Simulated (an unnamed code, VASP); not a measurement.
# BN (Qingsongite) in two plane-wave programs, part 2 of 2

One calculation is typed for both programs; each brings its own data sets and cutoff. How far apart do they land?

VASP 6.6.1 and the unnamed code.

So far: Starting point; VASP: G0W0 gap, PBE.

### Step 3. The unnamed code: G0W0 gap, PBE

Level of this step: the unnamed code beside VASP: G0W0 on Kohn-Sham DFT, plane waves, PBE, G0W0 (unnamed code).

The unnamed code runs on its default PAW (the set named soft_2) files.

The same cell, functional and mesh now go to the unnamed code, which takes its cutoff from its data sets.

Input file input.yaml:

```yaml
crystal:
  lattice:
    - [0.0, 1.8075, 1.8075]
    - [1.8075, 0.0, 1.8075]
    - [1.8075, 1.8075, 0.0]
  atoms:
    - { symbol: B, position: [0.0, 0.0, 0.0] }
    - { symbol: "N", position: [0.25, 0.25, 0.25] }
hamiltonian:
  xc: pbe
  pseudopotentials: { kind: paw }
kpoints:
  mp_grid: { grid: [8, 8, 8] }
scf:
  occupations: { method: fixed }
gw:
  n_empty_bands: 44
  ecut_chi: 140.0
  qp_bands: [v2, c2]
  qp_kpoints: band_edges
  screening: { model: contour_deformation }
```

Run with:

```bash
dft run input.yaml --threads 4 --pin off --max-ram 9216MiB --backend cpu --events-out ev --progress --plain --runs-dir out
```

Numbers of over 12 decimals in the logs are rounded to 6 here.

What it wrote:

```text
Engine: dft, aarch64-unknown-linux-gnu
Pseudopotentials: kind: paw
Pseudopotential: B, paw, valence charge 3, recommended cutoff 420 eV (normal), B.paw
Pseudopotential: N, paw, valence charge 5, recommended cutoff 420 eV (normal), N.paw
Functional definition: PBE
  parameter kappa = 0.804
  parameter beta = 0.066725
  exchange = pbe_x(kappa = kappa, mu = beta*pi^2/3)
  correlation = pbe_c(beta = beta)
Crystal: 2 atoms, lattice volume = 11.810 Å³
Basis set: ecut = 420 eV, 259 PW (Γ)
Bands: 8, of which v1, the nominal top of the filled ones, is band 4 counted from 1 (3 counted from 0)
Symmetry: 24 space group operations
Space group: F-43m (ITA 216), of the structure as read, at distance tolerance 2.3e-5 Å
k-points: 29 of 512 (time reversal used)
Non-local potential: B, projectors of the file, l = 0: 2, l = 1: 2, l = 2: 1
Non-local potential: N, projectors of the file, l = 0: 2, l = 1: 2, l = 2: 1
PAW form: soft (Blöchl's): semilocal exchange-correlation on the pseudo side does not see the compensation charge
PAW one-centre angular grid: B, 110 points (default); XC on 64 Gauss nodes
PAW one-centre angular grid: N, 110 points (default); XC on 64 Gauss nodes
Initial density: superposition of atomic densities (neutral atoms: chi_scale 0, normalization atom), corrected by the library's trained network
Initial wavefunctions: pseudopotential atomic-orbital guess
Functional: x = pbe(κ = 0.804, μ = 0.219515), c = pbe(β = 0.066725)
SCF iter   1: F=—  HF=-542.274447 eV  |F-HF|=—  |Δ(HF+E_count)|=         —  Δρ=1.56e-3  dr2=1.48e-4  ethr=1.77e-3  ⟨swp⟩=3.8  Hψ=1323  notcnv=0  defer=44
preconditioner: auto → none  [insulator: Δε(μ)=4.474 eV  Ē_g=20.013 eV  n_scr=0 (ndim 8)  ℏωp=30.6 eV  f_vac=0.000  ε∞_Penn≈3.3]
SCF iter   2: F=—  HF=-542.274558 eV  |F-HF|=—  |Δ(HF+E_count)|=   1.11e-4  Δρ=8.29e-4  dr2=2.29e-5  ethr=1.85e-6  ⟨swp⟩=2.1  Hψ=633  notcnv=0  defer=51
SCF iter   3: F=—  HF=-542.274603 eV  |F-HF|=—  |Δ(HF+E_count)|=   4.51e-5  Δρ=3.59e-4  dr2=5.62e-6  ethr=2.86e-7  ⟨swp⟩=2.2  Hψ=332  notcnv=0  defer=24
iter 4 did not close the SCF: its close was put off for the readings that it lacked (scf_convergence_deferred on its scf_iter line)
SCF iter   4: F=-542.274617 eV  HF=-542.274617 eV  |F-HF|=1.75e-8  |Δ(HF+E_count)|=   1.43e-5  Δρ=2.30e-5  dr2=1.88e-8  ethr=7.03e-8  ⟨swp⟩=2.4  Hψ=339  notcnv=0  defer=34
iter 5 did not close the SCF: its close was put off for the readings that it lacked (scf_convergence_deferred on its scf_iter line)
SCF iter   5: F=-542.274617 eV  HF=-542.274617 eV  |F-HF|=4.11e-9  |Δ(HF+E_count)|=   1.84e-8  Δρ=7.33e-6  dr2=1.59e-9  ethr=2.35e-10  ⟨swp⟩=2.1  Hψ=306  notcnv=0  defer=33
SCF iter   6: F=-542.274617 eV  HF=-542.274617 eV  |F-HF|=9.66e-12  |Δ(HF+E_count)|=   4.60e-9  Δρ=7.43e-7  dr2=2.90e-11  ethr=1.99e-11  ⟨swp⟩=3.1  Hψ=1101  notcnv=0
SCF 1 converged in 6 iterations: F = -542.274617 eV  dr2 = 2.90e-11
  greatest PAW one-centre occupation: 0.787 electrons in one spin orbital (limit 2), on the N atom at site 1 (counted from 0), in its partial waves of l = 0
NSCF: frozen V_eff on 29 k-points
G₀W₀ screening: q 1/29
G₀W₀ screening: q 2/29 (q-point 23)
G₀W₀ screening: q 3/29 (q-point 26)
G₀W₀ screening: q 4/29 (q-point 7)
G₀W₀ screening: q 5/29 (q-point 8)
G₀W₀ screening: q 6/29 (q-point 9)
G₀W₀ screening: q 7/29 (q-point 10)
G₀W₀ screening: q 8/29 (q-point 11)
G₀W₀ screening: q 9/29 (q-point 14)
G₀W₀ screening: q 10/29 (q-point 15)
G₀W₀ screening: q 11/29 (q-point 16)
G₀W₀ screening: q 12/29 (q-point 19)
G₀W₀ screening: q 13/29 (q-point 22)
G₀W₀ screening: q 14/29 (q-point 24)
G₀W₀ screening: q 15/29 (q-point 25)
G₀W₀ screening: q 16/29 (q-point 27)
G₀W₀ screening: q 17/29 (q-point 12)
G₀W₀ screening: q 18/29 (q-point 17)
G₀W₀ screening: q 19/29 (q-point 20)
G₀W₀ screening: q 20/29 (q-point 28)
G₀W₀ screening: q 21/29 (q-point 2)
G₀W₀ screening: q 22/29 (q-point 3)
G₀W₀ screening: q 23/29 (q-point 4)
G₀W₀ screening: q 24/29 (q-point 6)
G₀W₀ screening: q 25/29 (q-point 13)
G₀W₀ screening: q 26/29 (q-point 18)
G₀W₀ screening: q 27/29 (q-point 29)
G₀W₀ screening: q 28/29 (q-point 5)
G₀W₀ screening: q 29/29 (q-point 21)
G₀W₀ self-energy: k 1/11
G₀W₀ self-energy: k 2/11
G₀W₀ self-energy: k 3/11
G₀W₀ self-energy: k 4/11
G₀W₀ self-energy: k 5/11
G₀W₀ self-energy: k 6/11
G₀W₀ self-energy: k 7/11
G₀W₀ self-energy: k 8/11
G₀W₀ self-energy: k 9/11
G₀W₀ self-energy: k 10/11
G₀W₀ self-energy: k 11/11
SCF converged after 6 iterations
Free energy (F): -542.274617 eV
Harris-Foulkes:  -542.274617 eV  (|F-HF|=9.66e-12)
Internal energy: -542.274617 eV  (E = F + TS)
E sigma→0 (E₀):  -542.274617 eV
Fermi energy:    11.179790 eV
--- Per-component energies (eV) ---
  E_band       = 26.444654
  E_kinetic    = 185.620800
  E_local      = -175.303215  (includes V_loc(G=0)·N_el)
  E_nonlocal   = 56.582489
  E_hartree    = 49.109851
  E_xc         = -93.447714
  E_vxc        = -116.231854  (∫ρ·V_xc dr)
  E_paw        = -206.452282  (= ΣΔE_a)
  E_vpaw       = -22.443383  (= ΣTr[D̂ρ^β])
  E_aug_tail   = 0.000103  (compensation charges beyond the density's cutoff)
  E_ewald      = -358.384650
  E_smearing   = -0.000000  (= −TS)
  E_closure    = 0.000000  (closes the sum)
  Σ components = -542.274617   (vs F -542.274617, Δ=0.00e0)
--- Band table (eV; the first three rows and the last of 29) ---
  k-point 0: bands = ["-9.0520", "11.1798", "11.1798", "11.1798", "20.0105", "20.0105", "20.0105", "21.5015"]
  k-point 1: bands = ["-8.6728", "9.3062", "10.8010", "10.8010", "20.3709", "20.5804", "20.5804", "22.6938"]
  k-point 2: bands = ["-7.5727", "5.7033", "10.0529", "10.0529", "20.8216", "21.5284", "21.5284", "24.7401"]
  k-point 28: bands = ["-3.1564", "3.5934", "4.2166", "4.6776", "20.7854", "24.4752", "25.6910", "25.8380"]
--- G₀W₀: contour deformation, 6 samples at zero and on the imaginary axis and 2 off it, 512 q-points, 44 empty bands' worth ---
  eigenvalues of the whole cell's RPA ε∞ on this k-mesh (on a slab, of 1 + 4πα/V) = 4.3806, 4.3806, 4.3806; static W/v taken at q = 0 is 0.228278
  bands read: the sum over 48 bands ends inside a degenerate multiplet in 3 slots, whose members it reads at an even weight; the widest, k=0: bands 48 to 50 (counted from 1) at 1/3 each
  gw.qp_kpoints: band_edges: 11 of 29 stored k-points solved, in 1 pass; an edge of the gap read off the rows below is read off those points alone
    valence top: of the k-points left out ik 10 came nearest to being solved in a further pass, in band 4 (counted from 1, as in the quasiparticle table): it holds the edge there only if its correction is more favourable than any solved in that band by at least 1.190 eV; those differ by 0.464 eV
    conduction bottom: of the k-points left out ik 18 came nearest to being solved in a further pass, in band 5 (counted from 1, as in the quasiparticle table): it holds the edge there only if its correction is more favourable than any solved in that band by at least 1.132 eV; those differ by 0.675 eV
    ik  band        ε_KS         Σx   Σc(E_QP)       V_xc       Z   E_QP_lin       E_QP  E_QP is
     0     3     11.1798   -22.8531     2.7907   -19.2871  0.8268    10.4022    10.4045  root
     0     4     11.1798   -22.8531     2.7907   -19.2871  0.8268    10.4022    10.4045  root
     0     5     20.0105    -7.9538    -5.3913   -14.6792  0.8389    21.3530    21.3446  root
     0     6     20.0105    -7.9538    -5.3913   -14.6792  0.8389    21.3530    21.3446  root
     1     3     10.8010   -22.6867     2.8502   -19.0213  0.8261     9.9831     9.9858  root
     1     4     10.8010   -22.6867     2.8502   -19.0213  0.8261     9.9831     9.9858  root
     1     5     20.3709    -8.7933    -5.4159   -15.4616  0.8358    21.6310    21.6233  root
     1     6     20.5804    -8.0581    -5.5222   -14.9594  0.8357    21.9690    21.9595  root
     2     3     10.0529   -22.5452     3.0176   -18.6331  0.8242     9.1549     9.1584  root
     2     4     10.0529   -22.5452     3.0176   -18.6331  0.8242     9.1549     9.1584  root
     2     5     20.8216    -9.4846    -5.4921   -16.1590  0.8329    22.0111    22.0040  root
     2     6     21.5284    -8.0076    -5.7459   -15.1811  0.8313    22.9671    22.9559  root
     3     3      9.4560   -22.5508     3.1799   -18.4135  0.8223     8.4942     8.4985  root
     3     4      9.4560   -22.5508     3.1799   -18.4135  0.8223     8.4942     8.4985  root
     3     5     21.1827    -9.9244    -5.5387   -16.6038  0.8313    22.3301    22.3233  root
     3     6     21.8944    -7.7564    -5.7709   -14.9197  0.8320    23.2976    23.2867  root
     4     3      9.2390   -22.5718     3.2430   -18.3488  0.8216     8.2544     8.2589  root
     4     4      9.2390   -22.5718     3.2430   -18.3488  0.8216     8.2544     8.2589  root
     4     5     21.3175   -10.0887    -5.5524   -16.7667  0.8307    22.4496    22.4431  root
     4     6     21.9002    -7.6376    -5.7336   -14.7330  0.8334    23.2723    23.2620  root
     5     3     10.0703   -22.3510     2.9583   -18.5039  0.8248     9.1781     9.1815  root
     5     4     10.0703   -22.3510     2.9583   -18.5039  0.8248     9.1781     9.1815  root
     5     5     19.3372    -8.1052    -5.2420   -14.5405  0.8414    20.5368    20.5304  root
     5     6     21.5397    -8.3781    -5.6993   -15.5332  0.8306    23.0070    22.9955  root
[...]
20     3      6.2755   -22.2397     3.9097   -17.0910  0.8102     5.0265     5.0365  root
    20     4      6.2755   -22.2397     3.9097   -17.0910  0.8102     5.0265     5.0365  root
    20     5     15.6514    -8.0432    -4.5148   -13.2835  0.8534    16.3787    16.3769  root
    20     6     20.4255    -7.9353    -5.1129   -13.9321  0.8482    21.3129    21.3095  root
    23     3      6.3550   -22.6413     3.9866   -17.3699  0.8090     5.0594     5.0701  root
    23     4      7.7307   -22.0577     3.5005   -17.4352  0.8173     6.6019     6.6087  root
    23     5     20.7793    -7.9985    -5.3475   -14.4867  0.8377    21.9266    21.9201  root
    23     6     22.3572    -8.4676    -5.8855   -15.6206  0.8279    23.6344    23.6248  root
```

Wall time 8.1 s (4 threads of Arm Neoverse V2, shared host); peak memory 0.27 GiB; 27 s of CPU time.

Reading the cycles: dr2 is the Hartree energy of the density residual (eV), the measure of convergence; HF is the Harris–Foulkes estimate of the energy, which meets the free energy F at convergence.

### Step 4. Side by side

Known differences besides the potentials themselves: the two programs' PAW sets differ in cores and partial waves; the cutoff is 420 eV in the unnamed code and 450 eV in VASP; VASP leaves aspherical gradient terms in its spheres out (LASPH is not set), the unnamed code keeps them; the unnamed code integrates over frequency by contour deformation, VASP on a grid of NOMEGA points. Total energies have different zeros and are not compared.

The two programs side by side:

```
                 quantity  unnamed  VASP  difference
G0W0 gap on the mesh (eV)    5.98  5.91       +0.06
    PBE gap under it (eV)    4.47  4.46       +0.01
```

### Step 5. Outcome

```
difference in G0W0 gap on the mesh (G0W0 gap, PBE) : 0.064 eV
```

The difference in G0W0 gap on the mesh is 0.064 eV (G0W0 gap, PBE), within the 0.15 eV picked in this series as the mark of a large difference. How closely two codes agree says nothing of how well the functional describes the real material.

[Lines on the potential files, build, host, timing and source positions are cut from VASP's logs without a mark.]

[Logs are printed without paths, hosts, clocks, repeated set-up lines and the standing remarks that a program may print on its own settings, such as how far it seeks lower states.]

[Hosts, paths, dates, database ids (printed as entryN), source tags and the programs' standing remarks are cut or masked in the printed files.]
